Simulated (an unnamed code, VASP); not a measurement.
**TiO2 (Rutile): VASP beside the unnamed code**

One calculation is typed for both programs; each brings its own data sets. How far apart do they land? The cell is taken from a series of runs on this material, whose earlier steps may have relaxed, scaled, displaced or heated it; both programs get it as it stands.

Calculated with the unnamed code; plane waves, with VASP 6.6.1 beside it; G0W0 gap at LDA.

## 1. The structure

The structure is tetragonal, space group P4_2/mnm (No. 136). The conventional cell has a = 4.592 Å, b = 4.592 Å, c = 2.957 Å, α = 90.00°, β = 90.00°, γ = 90.00°. Ti has 6 O at 1.95 to 1.98 Å nearest. Nearest to O lie 3 Ti at 1.95 to 1.98 Å. Farther neighbours and most contacts between anions are not listed.

As a file:

```xyz
6
Lattice="4.5922 0.0000 0.0000 0.0000 4.5922 0.0000 0.0000 0.0000 2.9574" Properties=species:S:1:pos:R:3 pbc="T T T"
Ti    0.0000    0.0000    0.0000
Ti    2.2961    2.2961    1.4787
O     1.4004    1.4004    0.0000
O     0.8957    3.6965    1.4787
O     3.1918    3.1918    0.0000
O     3.6965    0.8957    1.4787
```

## 2. VASP: G0W0 gap, LDA

Quasiparticle shifts depend on high empty states and on the cores, so they are the hardest test of two PAW sets.

Lines of VASP's logs that name or quote its potential files are left out.

The run reads the wave functions of an earlier VASP run, which isn't shown here.

Input file INCAR:

```
SYSTEM = TiO2
PREC = Accurate
ENCUT = 440
ISMEAR = 0
SIGMA = 0.01
LREAL = .FALSE.
GGA = CA
NBANDS = 168
LASPH = .TRUE.
ALGO = EVGW0
NELMGW = 1
ENCUTGW = 100
NOMEGA = 64
PRECFOCK = Fast
NBANDSGW = 32
LWAVE = .FALSE.
LCHARG = .FALSE.
```

Input file POSCAR:

```
TiO2
1.0
    4.5922000000      0.0000000000      0.0000000000
    0.0000000000      4.5922000000      0.0000000000
    0.0000000000      0.0000000000      2.9574000000
Ti O
2 4
Direct
    0.0000000000      0.0000000000      0.0000000000
    0.5000000000      0.5000000000      0.5000000000
    0.3049600000      0.3049600000      0.0000000000
    0.1950400000      0.8049600000      0.5000000000
    0.6950400000      0.6950400000      0.0000000000
    0.8049600000      0.1950400000      0.5000000000
```

Input file KPOINTS:

```
Automatic mesh
0
Gamma
4 4 4
0 0 0
```

PAW data sets: Ti_sv_GW and O_GW (LDA family, release 64).

Run with:

```bash
> mpirun -np 8 vasp_std
```

Numbers of over 12 decimals in the logs are rounded to 6 here.

What it wrote:

```text
[banner, memory and clock lines left out]
running    8 mpi-ranks, on    1 nodes
 distrk:  each k-point on    8 cores,    1 groups
 distr:  one band on    1 cores,    8 groups

 POSCAR found type information on POSCAR TiO
 POSCAR found :  2 types and       6 ions
|                                                                             |
|           W    W    AA    RRRRR   N    N  II  N    N   GGGG   !!!           |
|           W    W   A  A   R    R  NN   N  II  NN   N  G    G  !!!           |
|           W    W  A    A  R    R  N N  N  II  N N  N  G       !!!           |
|           W WW W  AAAAAA  RRRRR   N  N N  II  N  N N  G  GGG   !            |
|           WW  WW  A    A  R   R   N   NN  II  N   NN  G    G                |
|           W    W  A    A  R    R  N    N  II  N    N   GGGG   !!!           |
|                                                                             |
|     For optimal performance we recommend to set                             |
|       NCORE = 2 up to number-of-cores-per-socket                            |
|     NCORE specifies how many cores store one orbital (NPAR=cpu/NCORE).      |
|     This setting can greatly improve the performance of VASP for DFT.       |
|     The default, NCORE=1 might be grossly inefficient on modern             |
|     multi-core architectures or massively parallel machines. Do your [...]  |
|     Unfortunately you need to use the default for GW and RPA                |
|     calculations (for HF NCORE is supported but not extensively tested      |
|     yet).                                                                   |
|                                                                             |

|                                                                             |
|           W    W    AA    RRRRR   N    N  II  N    N   GGGG   !!!           |
|           W    W   A  A   R    R  NN   N  II  NN   N  G    G  !!!           |
|           W    W  A    A  R    R  N N  N  II  N N  N  G       !!!           |
|           W WW W  AAAAAA  RRRRR   N  N N  II  N  N N  G  GGG   !            |
|           WW  WW  A    A  R   R   N   NN  II  N   NN  G    G                |
|           W    W  A    A  R    R  N    N  II  N    N   GGGG   !!!           |
|                                                                             |
|     The default for ENCUTGWSOFT is different in this version of VASP.       |
|     please manually set ENCUTGWSOFT =100 in the INCAR file.                 |
|                                                                             |

 LDA part: xc-table for (Slater(with rela. corr.)+CA(PZ))
 , standard interpolation
 found WAVECAR, reading the header
 POSCAR, INCAR and KPOINTS ok, starting setup
 FFT: planning ... GRIDC
 FFT: planning ... GRID_SOFT
 FFT: planning ... GRID
 reading WAVECAR
 the WAVECAR file was read successfully
 initial charge from wavefunction

 The Fermi energy was updated, please check that it is located mid-gap
 values below the HOMO (VB) or above the LUMO (CB) will cause erroneous energies
 E-fermi :   5.3937

 calculate exact exchange contribution
 the WAVEDER file was read successfully
energies w=
    0.000    0.000    0.762    0.000    1.522    0.000    2.278    0.000
    3.029    0.000    3.774    0.000    4.511    0.000    5.240    0.000
    5.959    0.000    6.668    0.000    7.368    0.000    8.058    0.000
    8.737    0.000    9.408    0.000   10.071    0.000   10.726    0.000
   11.374    0.000   12.016    0.000   12.654    0.000   13.289    0.000
   13.921    0.000   14.552    0.000   15.184    0.000   15.819    0.000
   16.457    0.000   17.101    0.000   17.752    0.000   18.412    0.000
   19.084    0.000   19.769    0.000   20.471    0.000   21.192    0.000
   21.934    0.000   22.702    0.000   23.498    0.000   24.328    0.000
   25.195    0.000   26.105    0.000   27.064    0.000   28.080    0.000
   29.160    0.000   30.314    0.000   31.553    0.000   32.891    0.000
   34.343    0.000   35.930    0.000   37.674    0.000   39.604    0.000
   41.757    0.000   44.178    0.000   46.924    0.000   50.070    0.000
   53.716    0.000   57.995    0.000   63.090    0.000   69.260    0.000
   76.888    0.000   86.555    0.000   99.193    0.000  116.404    0.000
  141.178    0.000  179.823    0.000  248.347    0.000  402.723    0.000
 responsefunction array rank=     152
 LDA part: xc-table for (Slater(with rela. corr.)+CA(PZ))
 , standard interpolation

 allocating   8 responsefunctions rank=   152
 shmem allocating  64 responsefunctions rank=   152
 response function shared by NCSHMEM nodes    1
 Doing            8  frequencies on each core in blocks of           64
NQ=   1    0.0000    0.0000    0.0000,
|.........|.........|.........|.........|.........|.........|.........|.........
 performed        635000 updates of chi_q(r,r)
 total number of BLAS operations        106.96 Gflops
NQ=   2    0.2500    0.0000    0.0000,
|.........|.........|.........|.........|.........|.........|.........|.........
 performed       1636000 updates of chi_q(r,r)
 total number of BLAS operations        280.09 Gflops
NQ=   3    0.5000    0.0000    0.0000,
|.........|.........|.........|.........|.........|.........|.........|.........
 performed       2400000 updates of chi_q(r,r)
 total number of BLAS operations        421.47 Gflops
NQ=   4    0.2500    0.2500    0.0000,
|.........|.........|.........|.........|.........|.........|.........|.........
 performed       3229000 updates of chi_q(r,r)
 total number of BLAS operations        557.16 Gflops
NQ=   5    0.5000    0.2500    0.0000,
|.........|.........|.........|.........|.........|.........|.........|.........
 performed       4230000 updates of chi_q(r,r)
 total number of BLAS operations        727.94 Gflops
NQ=   6    0.5000    0.5000    0.0000,
|.........|.........|.........|.........|.........|.........|.........|.........
 performed       4865000 updates of chi_q(r,r)
 total number of BLAS operations        816.58 Gflops
NQ=   7    0.0000    0.0000    0.2500,
|.........|.........|.........|.........|.........|.........|.........|.........
 performed       5651000 updates of chi_q(r,r)
 total number of BLAS operations        948.86 Gflops
NQ=   8    0.2500    0.0000    0.2500,
|.........|.........|.........|.........|.........|.........|.........|.........
 performed       6781000 updates of chi_q(r,r)
 total number of BLAS operations       1131.22 Gflops
NQ=   9    0.5000    0.0000    0.2500,
|.........|.........|.........|.........|.........|.........|.........|.........
 performed       7782000 updates of chi_q(r,r)
 total number of BLAS operations       1302.00 Gflops
NQ=  10    0.2500    0.2500    0.2500,
|.........|.........|.........|.........|.........|.........|.........|.........
 performed       8826000 updates of chi_q(r,r)
 total number of BLAS operations       1472.87 Gflops
NQ=  11    0.5000    0.2500    0.2500,
|.........|.........|.........|.........|.........|.........|.........|.........
 performed       9956000 updates of chi_q(r,r)
 total number of BLAS operations       1655.23 Gflops
NQ=  12    0.5000    0.5000    0.2500,
|.........|.........|.........|.........|.........|.........|.........|.........
 performed      10742000 updates of chi_q(r,r)
 total number of BLAS operations       1793.04 Gflops
NQ=  13    0.0000    0.0000    0.5000,
|.........|.........|.........|.........|.........|.........|.........|.........
 performed      11377000 updates of chi_q(r,r)
 total number of BLAS operations       1892.75 Gflops
NQ=  14    0.2500    0.0000    0.5000,
|.........|.........|.........|.........|.........|.........|.........|.........
 performed      12378000 updates of chi_q(r,r)
 total number of BLAS operations       2036.61 Gflops
NQ=  15    0.5000    0.0000    0.5000,
|.........|.........|.........|.........|.........|.........|.........|.........
 performed      13142000 updates of chi_q(r,r)
 total number of BLAS operations       2156.55 Gflops
NQ=  16    0.2500    0.2500    0.5000,
|.........|.........|.........|.........|.........|.........|.........|.........
 performed      13971000 updates of chi_q(r,r)
 total number of BLAS operations       2282.91 Gflops
NQ=  17    0.5000    0.2500    0.5000,
|.........|.........|.........|.........|.........|.........|.........|.........
 performed      14972000 updates of chi_q(r,r)
 total number of BLAS operations       2439.94 Gflops
NQ=  18    0.5000    0.5000    0.5000,
|.........|.........|.........|.........|.........|.........|.........|.........
 performed      15607000 updates of chi_q(r,r)
 total number of BLAS operations       2557.48 Gflops
 resolving degeneracies of screened two electron integrals

 calculate QP shifts <psi_nk| G(iteration)W_0 |psi_nk>: iteration 1
 entering main loop
```

OUTCAR, selected parts (step 2):

```text
ion  position               nearest neighbor table
   1  0.000  0.000  0.000-   4 1.95   6 1.95   4 1.95   6 1.95   5 1.98   3 1.98
   2  0.500  0.500  0.500-   3 1.95   5 1.95   3 1.95   5 1.95   4 1.98   6 1.98
   3  0.305  0.305  0.000-   2 1.95   2 1.95   1 1.98
   4  0.195  0.805  0.500-   1 1.95   1 1.95   2 1.98
   5  0.695  0.695  0.000-   2 1.95   2 1.95   1 1.98
   6  0.805  0.195  0.500-   1 1.95   1 1.95   2 1.98

  LATTYP: Found a simple tetragonal cell.
 ALAT       =     4.5922000000
 C/A-ratio  =     0.6440050520

 Subroutine GETGRP returns: Found 16 space group operations
 (whereof  8 operations were pure point group operations)

The static configuration has the point symmetry D_2h.
 The point group associated with its full space group is D_4h.

 Found     18 irreducible k-points:

   k-points           NKPTS =     18   k-points in BZ     NKDIM =     64   number of bands    NBANDS=    168

   dimension x,y,z NGX =    32 NGY =   32 NGZ =   20
   dimension x,y,z NGXF=    64 NGYF=   64 NGZF=   40

   ENCUT  =  440.0 eV  32.34 Ry    5.69 a.u.   7.85  7.85  5.06*2*pi/ulx,y,z

   NELECT =      48.0000    total number of electrons

  energy-cutoff  :      440.00
  volume of cell :       62.37
      direct lattice vectors                 reciprocal lattice vectors
     4.592200000  0.000000000  0.000000000     0.217760550  0.000000000  0.000000000
     0.000000000  4.592200000  0.000000000     0.000000000  0.217760550  0.000000000
     0.000000000  0.000000000  2.957400000     0.000000000  0.000000000  0.338134848

 k-points in reciprocal lattice and weights: Automatic mesh
   0.00000000  0.00000000  0.00000000       0.016
   0.25000000  0.00000000  0.00000000       0.062
   0.50000000  0.00000000  0.00000000       0.031
   0.25000000  0.25000000  0.00000000       0.062
   0.50000000  0.25000000  0.00000000       0.062
   0.50000000  0.50000000  0.00000000       0.016
   0.00000000  0.00000000  0.25000000       0.031
   0.25000000  0.00000000  0.25000000       0.125
   0.50000000  0.00000000  0.25000000       0.062
[...]
0.50000000  0.25000000  0.50000000       0.062
   0.50000000  0.50000000  0.50000000       0.016

 E-fermi :   5.3937

 QP shifts <psi_nk| G(iteration)W_0 |psi_nk>: iteration 1
 for sc-GW calculations column KS-energies equals QP-energies in previous step
 and V_xc(KS)=  KS-energies - (<T + V_ion + V_H > + <T+V_H+V_ion>^1  + <V_x>^1)
 k-point   1 :       0.0000    0.0000    0.0000
  band No.  KS-energies  QP-energies   sigma(KS)   V_xc(KS)     V^pw_x(r,r')   Z            occupation Imag(sigma)
    ...
     21       3.7952       3.7958     -20.6074     -20.6083     -25.2419       0.7244       2.0000       0.2647
     22       4.0432       4.1349     -20.3472     -20.4743     -24.8656       0.7211       2.0000       0.2615
     23       4.0432       4.1349     -20.3472     -20.4743     -24.8656       0.7211       2.0000       0.2615
     24       4.4977       4.5868     -20.0931     -20.2186     -24.7271       0.7098       2.0000       0.2761
     25       6.2898       8.0956     -17.3873     -19.9052     -11.1986       0.7172       0.0000      -0.3034
     26       6.5814       8.2784     -17.1857     -19.5529     -11.2500       0.7169       0.0000      -0.3012
     27       6.8412       8.5890     -17.7077     -20.1999     -11.3874       0.7013       0.0000      -0.3287
     28       6.9328       8.7446     -17.9772     -20.5558     -11.4140       0.7026       0.0000      -0.3369
    ...

 k-point   2 :       0.2500    0.0000    0.0000
  band No.  KS-energies  QP-energies   sigma(KS)   V_xc(KS)     V^pw_x(r,r')   Z            occupation Imag(sigma)
    ...
     21       3.0364       3.0958     -19.3778     -19.4610     -23.7430       0.7138       2.0000       0.3023
     22       3.4246       3.4537     -20.2217     -20.2620     -24.6542       0.7221       2.0000       0.2700
     23       3.6660       3.7420     -19.7815     -19.8883     -24.3044       0.7115       2.0000       0.2893
     24       4.2600       4.3130     -19.8859     -19.9606     -24.6003       0.7102       2.0000       0.2870
     25       6.5938       8.3445     -17.6145     -20.0766     -11.5403       0.7111       0.0000      -0.3140
     26       6.9111       8.5679     -17.4717     -19.8199     -11.4809       0.7056       0.0000      -0.3268
     27       7.1645       8.9437     -18.2085     -20.7619     -11.6424       0.6968       0.0000      -0.3528
     28       7.2377       8.9931     -18.3561     -20.8836     -11.8963       0.6945       0.0000      -0.3538
    ...

 k-point   3 :       0.5000    0.0000    0.0000
  band No.  KS-energies  QP-energies   sigma(KS)   V_xc(KS)     V^pw_x(r,r')   Z            occupation Imag(sigma)
    ...
     21       2.8343       2.8301     -19.7970     -19.7912     -24.3099       0.7152       2.0000       0.2985
     22       2.8343       2.8301     -19.7970     -19.7912     -24.3099       0.7152       2.0000       0.2985
     23       3.7390       3.7476     -19.4788     -19.4911     -24.2526       0.7058       2.0000       0.3103
     24       3.7390       3.7476     -19.4788     -19.4911     -24.2526       0.7058       2.0000       0.3103
     25       6.9711       8.6701     -17.7241     -20.1422     -11.5812       0.7026       0.0000      -0.3394
     26       6.9711       8.6701     -17.7241     -20.1422     -11.5812       0.7026       0.0000      -0.3394
     27       7.4679       9.2073     -18.5540     -21.0766     -11.9771       0.6895       0.0000      -0.3789
     28       7.4679       9.2073     -18.5540     -21.0766     -11.9771       0.6895       0.0000      -0.3789
    ...

 k-point   4 :       0.2500    0.2500    0.0000
  band No.  KS-energies  QP-energies   sigma(KS)   V_xc(KS)     V^pw_x(r,r')   Z            occupation Imag(sigma)
    ...
     21       2.7251       2.6569     -18.6092     -18.5121     -23.4701       0.7023       2.0000       0.3707
     22       3.3511       3.3907     -19.9187     -19.9739     -24.3802       0.7165       2.0000       0.2831
     23       3.3511       3.3907     -19.9187     -19.9739     -24.3802       0.7165       2.0000       0.2831
     24       4.0889       4.1457     -19.9708     -20.0506     -24.6417       0.7118       2.0000       0.2823
     25       6.3679       8.1478     -17.4220     -19.9084     -11.3329       0.7158       0.0000      -0.3004
     26       6.9438       8.7563     -17.9913     -20.5736     -11.4088       0.7019       0.0000      -0.3382
     27       7.0098       8.6896     -17.6807     -20.0757     -11.5591       0.7014       0.0000      -0.3407
     28       7.4732       9.2092     -18.5687     -21.0888     -12.0021       0.6889       0.0000      -0.3789
    ...

[... 4 further parts left out ...]
```

This run has no spin polarisation, so a moment on Ti, if there is one, isn't seen.

## Going back to the frequency grid

VASP gave no warning about it, but the frequency grid of VASP's run of step 2 is coarse. With NOMEGA = 64 and the range left to VASP, the grid reaches 403 eV, and near 10 eV its points lie 0.66 eV apart. A coarse grid also brings a wide broadening, because the default CSHIFT goes as OMEGAMAX/NOMEGA, and that shifts the quasiparticle levels.

The cure is more frequencies, with the end of the grid's dense part (OMEGAMAX) set by hand. CSHIFT is fixed as well, or the broadening would change with every grid. After a fresh ground state and empty bands, the GW step runs with these changes:

```diff
-NOMEGA = 64
+NOMEGA = 384
+MAXMEM = 1400
+OMEGAMAX = 30
+CSHIFT = 0.2
```

MAXMEM only caps each rank's memory. The series that tests it:

| run | NOMEGA | OMEGAMAX (eV) | CSHIFT (eV) | spacing near 10 eV (eV) | gap (eV) |
| --- | --- | --- | --- | --- | --- |
| first run | 64 | default | default | 0.66 | 3.434 |
| the same again | 64 | default | default | 0.66 | 3.434 |
| test | 192 | 30 | 0.4 | 0.31 | 3.322 |
| test | 192 | 30 | 0.2 | 0.31 | 3.302 |
| rerun | 384 | 30 | 0.2 | 0.15 | 3.303 |

Doubling the grid from 192 to 384 points moves the gap by 2 meV. Halving the broadening from 0.4 to 0.2 eV moves it by 20 meV. The rerun is thus converged in the frequency integration to about 0.02 eV. Differences are taken before rounding. The first run was on 8 MPI ranks of Intel Xeon Platinum 8259CL at 2.50GHz (Skylake/Cascade Lake), shared host. The new runs used another build of VASP 6.6.1, on 14 MPI ranks of AMD EPYC (Zen 3) in a virtual machine, shared host.

The quasiparticle gap on this mesh is 3.30 eV, not 3.43 eV: the first grid put it 0.13 eV (4 %) too high. The smallest direct gap goes from 3.51 to 3.38 eV. Any other number that rests on VASP's first quasiparticle levels is still that of the coarse grid. The reruns keep the bands, response cutoff and k mesh of the first, so they say nothing about convergence in those.

[end of part 1 of 2]

[Lines on the potential files, build, host, timing and source positions are cut from VASP's logs without a mark.]

[Logs are printed without paths, hosts, clocks, repeated set-up lines and the standing remarks that a program may print on its own settings, such as how far it seeks lower states.]

[Hosts, paths, dates, database ids (printed as entryN), source tags and the programs' standing remarks are cut or masked in the printed files.]
